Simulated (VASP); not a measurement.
# The defect B_Mg in a supercell of MgB2C2 (Pnnm), part 3 of 9

Wanted: what the defect B_Mg costs in MgB2C2 (Pnnm) and how the lattice relaxes round it. The start is a computed cell from the Materials Project.

VASP 6.6.1, plane waves and PAW; the level of theory is named at each step.

So far. Step 2 (Relaxing the host crystal): The run ended after 3 ionic steps, 0.001 eV below its first step, once forces and stress met EDIFFG = -0.03. The relaxed cell has a, b, c = 4.619, 7.177, 2.767 Å (conventional setting).

### 3. Screening in the host (continued)

Level of this step: PBEsol; plane waves and PAW (Mg, B, C) (VASP).

From OUTCAR (step 3):

```text
  LATTYP: Found a simple orthorhombic cell.
 ALAT       =     2.7667894675
 B/A-ratio  =     1.6693245636
 C/A-ratio  =     2.5939408608

 Found     30 irreducible k-points:

   k-points           NKPTS =     30   k-points in BZ     NKDIM =     30   number of bands    NBANDS=     26

   dimension x,y,z NGX =    30 NGY =   48 NGZ =   18
   dimension x,y,z NGXF=    60 NGYF=   96 NGZF=   36

   ENCUT  =  400.0 eV  29.40 Ry    5.42 a.u.   7.53 11.70  4.51*2*pi/ulx,y,z

   NELECT =      32.0000    total number of electrons

  Total       -0.5196196     -0.7621253     -0.4073994      0.0000000      0.0000000      0.0000000
  in kB       -9.0775134    -13.3139754     -7.1170780      0.0000000      0.0000000      0.0000000
  external PRESSURE =      -9.8361889 kB  Pullay stress =       0.0000000 kB

  energy-cutoff  :      400.00
  volume of cell :       91.71
      direct lattice vectors                 reciprocal lattice vectors
     4.618669620  0.000000000  0.000000000     0.216512564  0.000000000  0.000000000
     0.000000000  7.176888253  0.000000000     0.000000000  0.139336153  0.000000000
     0.000000000  0.000000000  2.766789468     0.000000000  0.000000000  0.361429741

 POSITION                                       TOTAL-FORCE (eV/Angst)
 -----------------------------------------------------------------------------------
      2.30933      3.58844      1.38339         0.000000      0.000000      0.000000
      0.00000      0.00000      0.00000         0.000000      0.000000      0.000000
      4.07888      5.23614      1.38339         0.028495      0.007944      0.000000
      0.53979      1.94075      1.38339        -0.028495     -0.007944     -0.000000
      2.84913      1.64769      0.00000        -0.028495      0.007944     -0.000000
      1.76954      5.52920      0.00000         0.028495     -0.007944      0.000000
      3.62621      1.58162      1.38339         0.018629      0.013965     -0.000000
      0.99246      5.59526      1.38339        -0.018629     -0.013965      0.000000
      3.30180      5.17007      0.00000        -0.018629      0.013965      0.000000
      1.31687      2.00682      0.00000         0.018629     -0.013965      0.000000
 -----------------------------------------------------------------------------------
    total drift:                                0.000000      0.000000     -0.000000

 MACROSCOPIC STATIC DIELECTRIC TENSOR (including local field effects in DFT)
 ------------------------------------------------------
          10.418792     0.000000     0.000000
           0.000000     6.369956     0.000000
           0.000000     0.000000     9.271955
 ------------------------------------------------------

 PIEZOELECTRIC TENSOR (including local field effects)  for field in x, y, z        (C/m^2)
          XX          YY          ZZ          XY          YZ          ZX
  --------------------------------------------------------------------------------
  x     0.00000     0.00000     0.00000     0.00000     0.00000     0.00000
  y     0.00000     0.00000     0.00000     0.00000     0.00000     0.00000
  z     0.00000     0.00000     0.00000     0.00000     0.00000     0.00000

 BORN EFFECTIVE CHARGES (including local field effects) (in |e|, cummulative output)
 ---------------------------------------------------------------------------------
 ion    1
    1     1.62819    -0.69780     0.00000
    2     0.20064     2.63043     0.00000
    3     0.00000     0.00000     1.74360
 ion    2
    1     1.62819     0.69780     0.00000
    2    -0.20064     2.63043     0.00000
    3     0.00000     0.00000     1.74360
 ion    3
    1     2.25397    -0.08855     0.00000
    2     0.28066     0.28082     0.00000
    3     0.00000     0.00000     2.07812
 ion    4
    1     2.25397    -0.08855     0.00000
    2     0.28066     0.28082     0.00000
    3     0.00000     0.00000     2.07812
 ion    5
    1     2.25397     0.08855     0.00000
    2    -0.28066     0.28082     0.00000
    3     0.00000     0.00000     2.07812
 ion    6
    1     2.25397     0.08855     0.00000
    2    -0.28066     0.28082     0.00000
    3     0.00000     0.00000     2.07812
 ion    7
    1    -3.06806     0.49342     0.00000
    2     0.12690    -1.59603     0.00000
    3     0.00000     0.00000    -2.94992
 ion    8
    1    -3.06806     0.49342     0.00000
    2     0.12690    -1.59603     0.00000
    3     0.00000     0.00000    -2.94992
 ion    9
    1    -3.06806    -0.49342     0.00000
    2    -0.12690    -1.59603     0.00000
    3     0.00000     0.00000    -2.94992
 ion   10
    1    -3.06806    -0.49342     0.00000
    2    -0.12690    -1.59603     0.00000
    3     0.00000     0.00000    -2.94992

 Eigenvectors and eigenvalues of the dynamical matrix
 ----------------------------------------------------

   1 f  =   34.714642 THz   218.118531 2PiTHz 1157.955827 cm-1   143.568160 meV
             X         Y         Z           dx          dy          dz
      2.309335  3.588444  1.383395    -0.000000    0.000000   -0.000000
      0.000000  0.000000  0.000000    -0.000000    0.000000    0.000000
      4.078877  5.236136  1.383395     0.356848    0.110195    0.000000
      0.539793  1.940753  1.383395    -0.356848   -0.110195   -0.000000
      2.849128  1.647692  0.000000    -0.356848    0.110195   -0.000000
      1.769542  5.529197  0.000000     0.356848   -0.110195    0.000000
[...]
2.849128  1.647692  0.000000    -0.000000    0.000000    0.359740
      1.769542  5.529197  0.000000    -0.000000    0.000000    0.359740
      3.626208  1.581624  1.383395     0.000000   -0.000000   -0.347208
      0.992462  5.595264  1.383395     0.000000   -0.000000   -0.347208
      3.301796  5.170068  0.000000     0.000000    0.000000   -0.347208
      1.316873  2.006820  0.000000     0.000000    0.000000   -0.347208

   5 f  =   31.982642 THz   200.952869 2PiTHz 1066.826120 cm-1   132.269522 meV
             X         Y         Z           dx          dy          dz
      2.309335  3.588444  1.383395     0.063592    0.053467   -0.000000
      0.000000  0.000000  0.000000    -0.063592    0.053467    0.000000
      4.078877  5.236136  1.383395    -0.458411   -0.133880    0.000000
      0.539793  1.940753  1.383395    -0.458411   -0.133880   -0.000000
      2.849128  1.647692  0.000000     0.458411   -0.133880   -0.000000
      1.769542  5.529197  0.000000     0.458411   -0.133880   -0.000000
      3.626208  1.581624  1.383395     0.102798    0.088977    0.000000
      0.992462  5.595264  1.383395     0.102798    0.088977    0.000000
      3.301796  5.170068  0.000000    -0.102798    0.088977   -0.000000
      1.316873  2.006820  0.000000    -0.102798    0.088977   -0.000000

   6 f  =   31.499731 THz   197.918647 2PiTHz 1050.717929 cm-1   130.272361 meV
             X         Y         Z           dx          dy          dz
      2.309335  3.588444  1.383395     0.000000    0.000000   -0.030715
      0.000000  0.000000  0.000000    -0.000000    0.000000    0.030715
      4.078877  5.236136  1.383395     0.000000    0.000000   -0.340196
      0.539793  1.940753  1.383395    -0.000000   -0.000000   -0.340196
      2.849128  1.647692  0.000000     0.000000   -0.000000    0.340196
      1.769542  5.529197  0.000000    -0.000000    0.000000    0.340196
      3.626208  1.581624  1.383395     0.000000    0.000000   -0.365780
      0.992462  5.595264  1.383395    -0.000000   -0.000000   -0.365780
      3.301796  5.170068  0.000000     0.000000   -0.000000    0.365780
      1.316873  2.006820  0.000000    -0.000000    0.000000    0.365780

   7 f  =   31.495868 THz   197.894375 2PiTHz 1050.589072 cm-1   130.256385 meV
             X         Y         Z           dx          dy          dz
      2.309335  3.588444  1.383395    -0.000000   -0.000000    0.000000
      0.000000  0.000000  0.000000     0.000000   -0.000000   -0.000000
      4.078877  5.236136  1.383395    -0.000000   -0.000000    0.340703
      0.539793  1.940753  1.383395     0.000000    0.000000   -0.340703
      2.849128  1.647692  0.000000    -0.000000    0.000000    0.340703
      1.769542  5.529197  0.000000     0.000000   -0.000000   -0.340703
      3.626208  1.581624  1.383395    -0.000000   -0.000000   -0.365953
      0.992462  5.595264  1.383395     0.000000    0.000000    0.365953
      3.301796  5.170068  0.000000    -0.000000    0.000000   -0.365953
      1.316873  2.006820  0.000000     0.000000   -0.000000    0.365953

   8 f  =   31.472320 THz   197.746421 2PiTHz 1049.803610 cm-1   130.159000 meV
             X         Y         Z           dx          dy          dz
      2.309335  3.588444  1.383395     0.000000    0.000000   -0.000000
      0.000000  0.000000  0.000000    -0.000000    0.000000    0.000000
      4.078877  5.236136  1.383395    -0.463718   -0.135873   -0.000000
      0.539793  1.940753  1.383395     0.463718    0.135873   -0.000000
      2.849128  1.647692  0.000000    -0.463718    0.135873    0.000000
      1.769542  5.529197  0.000000     0.463718   -0.135873    0.000000
      3.626208  1.581624  1.383395    -0.066095   -0.110160   -0.000000
      0.992462  5.595264  1.383395     0.066095    0.110160   -0.000000
      3.301796  5.170068  0.000000    -0.066095    0.110160    0.000000
      1.316873  2.006820  0.000000     0.066095   -0.110160    0.000000

   9 f  =   30.196251 THz   189.728642 2PiTHz 1007.238520 cm-1   124.881604 meV
             X         Y         Z           dx          dy          dz
      2.309335  3.588444  1.383395    -0.008334    0.013029    0.000000
      0.000000  0.000000  0.000000     0.008334    0.013029   -0.000000
      4.078877  5.236136  1.383395     0.108547   -0.001583   -0.000000
      0.539793  1.940753  1.383395     0.108547   -0.001583   -0.000000
      2.849128  1.647692  0.000000    -0.108547   -0.001583    0.000000
      1.769542  5.529197  0.000000    -0.108547   -0.001583    0.000000
      3.626208  1.581624  1.383395     0.487889   -0.007759   -0.000000
      0.992462  5.595264  1.383395     0.487889   -0.007759   -0.000000
      3.301796  5.170068  0.000000    -0.487889   -0.007759    0.000000
      1.316873  2.006820  0.000000    -0.487889   -0.007759    0.000000
    [... 271 further lines ...]
      3.301796  5.170068  0.000000     0.293075    0.000827    0.000000
      1.316873  2.006820  0.000000     0.293075    0.000827    0.000000

 MACROSCOPIC STATIC DIELECTRIC TENSOR IONIC CONTRIBUTION
 ------------------------------------------------------
           5.508976    -0.000000    -0.000000
          -0.000000     3.812876     0.000000
          -0.000000     0.000000     3.791158
 ------------------------------------------------------

 ELASTIC MODULI CONTR FROM IONIC RELAXATION (kBar)
 Direction    XX          YY          ZZ          XY          YZ          ZX
 --------------------------------------------------------------------------------
 XX       -1780.2610   -191.0297   -116.9553      0.0000      0.0000     -0.0000
 YY        -191.0297   -367.1424     19.5659      0.0000      0.0000     -0.0000
 ZZ        -116.9553     19.5659    -68.6537      0.0000      0.0000     -0.0000
 XY           0.0000      0.0000      0.0000   -161.0436     -0.0000     -0.0000
 YZ           0.0000      0.0000      0.0000     -0.0000    -76.2210      0.0000
 ZX          -0.0000     -0.0000     -0.0000     -0.0000      0.0000    -77.9740
 --------------------------------------------------------------------------------

 PIEZOELECTRIC TENSOR IONIC CONTR  for field in x, y, z        (C/m^2)
          XX          YY          ZZ          XY          YZ          ZX
  --------------------------------------------------------------------------------
  x    -0.00000    -0.00000     0.00000    -0.00000    -0.00000     0.00000
  y    -0.00000     0.00000    -0.00000     0.00000    -0.00000     0.00000
  z    -0.00000    -0.00000     0.00000    -0.00000     0.00000    -0.00000

[... 3 parts as in an earlier step ...]

[... 2 further parts left out ...]
```

CONTCAR:

```
MgB2C2
   1.00000000000000
     4.6186696203000004    0.0000000000000000    0.0000000000000000
     0.0000000000000000    7.1768882529000004    0.0000000000000000
     0.0000000000000000    0.0000000000000000    2.7667894675000002
  Mg              B               C
     2     4     4
Direct
     0.5000000000000000    0.5000000000000000    0.5000000000000000
     0.0000000000000000    0.0000000000000000    0.0000000000000000
     0.8831280197000027    0.7295830025000001    0.5000000000000000
     0.1168719802999973    0.2704169974999999    0.5000000000000000
     0.6168719802999973    0.2295830025000001    0.0000000000000000
     0.3831280197000027    0.7704169974999999    0.0000000000000000
     0.7851195929000028    0.2203773720000015    0.5000000000000000
     0.2148804070999972    0.7796226279999985    0.5000000000000000
     0.7148804070999972    0.7203773720000015    0.0000000000000000
     0.2851195929000028    0.2796226279999985    0.0000000000000000
```

Energies printed during the response cycles are not total energies of the cell. The dielectric response converges more slowly with the mesh than energies do, so tensor and charges may still move on a finer one.

Numbers from this step:

```yaml
pressure_of_the_cell: -0.9836 GPa
largest_force_of_the_cell: 0.02958 eV/Å
fermi_energy: 5.006 eV
gap_on_the_k_mesh: 1.192 eV
least_direct_gap_on_the_k_mesh: 1.719 eV
```

Electronic dielectric tensor with local fields:

```
10.42  0.00  0.00
 0.00  6.37  0.00
 0.00  0.00  9.27
```

Ionic part of the static dielectric tensor:

```
5.51 0.00 0.00
0.00 3.81 0.00
0.00 0.00 3.79
```

Born effective charge (e), principal values of the symmetric part by kind of site:

```csv
atom,atoms with these values,low,middle,high,mean
Mg1,2,1.57,1.74,2.69,2.00
B3,4,0.28,2.08,2.26,1.54
C7,4,-3.13,-2.95,-1.53,-2.54
```

In full for C7:

```
-3.07  0.49  0.00
 0.13 -1.60  0.00
 0.00  0.00 -2.95
```

Infrared lines, with heights relative to the strongest:

```csv
position (cm⁻¹),lines merged,"squared mode dipole, relative"
145,1,0.0
185,1,0.0
215,1,4.4
219,1,0.1
246,1,0.0
307,1,7.5
314,1,0.0
362,1,3.3
402,1,0.0
403,1,22
459,1,3.2
507,1,0.0
508,1,0.0
672,1,0.0
693,1,5.5
757,1,7.9
777,1,0.0
1007,2,0.4
1050,1,0.0
1051,2,0.0
1067,1,1.8
1142,1,96
1143,1,0.0
1153,1,100
1158,1,0.0
```

The electrons screen with a mean of 8.69 and the ions add 4.37; the sum enters the correction.

Wall times in the study that this comes from, which may hold more runs than are used here (VASP), all on 4 MPI ranks of Intel Xeon 6975P-C (Granite Rapids), shared host:

| run | level | formula | atoms | charge | k-mesh | cutoff | wall time |
| --- | --- | --- | --- | --- | --- | --- | --- |
| cell relaxation | PBEsol | MgB2C2 | 10 | 0 | 4×2×6 | 520 eV | 6.4 s |
| DFPT phonons and dielectric response | PBEsol | MgB2C2 | 10 | 0 | 5×3×8 | 400 eV | 2.9 min |
| SCF | PBEsol | MgB2C2 | 60 | 0 | 2×2×2 | 400 eV | 34 s |
| cell relaxation | PBEsol | Mg | 2 | 0 | 10×10×5 | 400 eV | 2.8 s |
| cell relaxation | PBEsol | B | 12 | 0 | 7×7×7 | 400 eV | 19 s |
| relaxation of atoms | PBEsol, spin-polarised | Mg11B25C24 | 60 | 0 | 2×2×2 | 400 eV | 3.4 min |
| partial density | PBEsol, spin-polarised | Mg11B25C24 | 60 | 0 | 2×2×2 | 400 eV | 3 s |
| relaxation of atoms | PBEsol | Mg11B25C24 | 60 | +1 | 2×2×2 | 400 eV | 4.8 min |

Unfinished runs aren't counted, among them the first legs of relaxations that had to be continued: 13 min for Mg11B25C24 and 24 min for Mg11B25C24.

(Continued in part 4 of 9.)

[Lines on the potential files, build, host, timing and source positions are cut from VASP's logs without a mark.]

[Logs are printed without paths, hosts, clocks, repeated set-up lines and the standing remarks that a program may print on its own settings, such as how far it seeks lower states.]

[Hosts, paths, dates, database ids (printed as entryN), source tags and the programs' standing remarks are cut or masked in the printed files.]

[In band tables of VASP the shares of atoms and orbitals are scaled to a sum of 1 inside the atoms' spheres.]

[Runs that stopped without an error message from VASP are left out.]
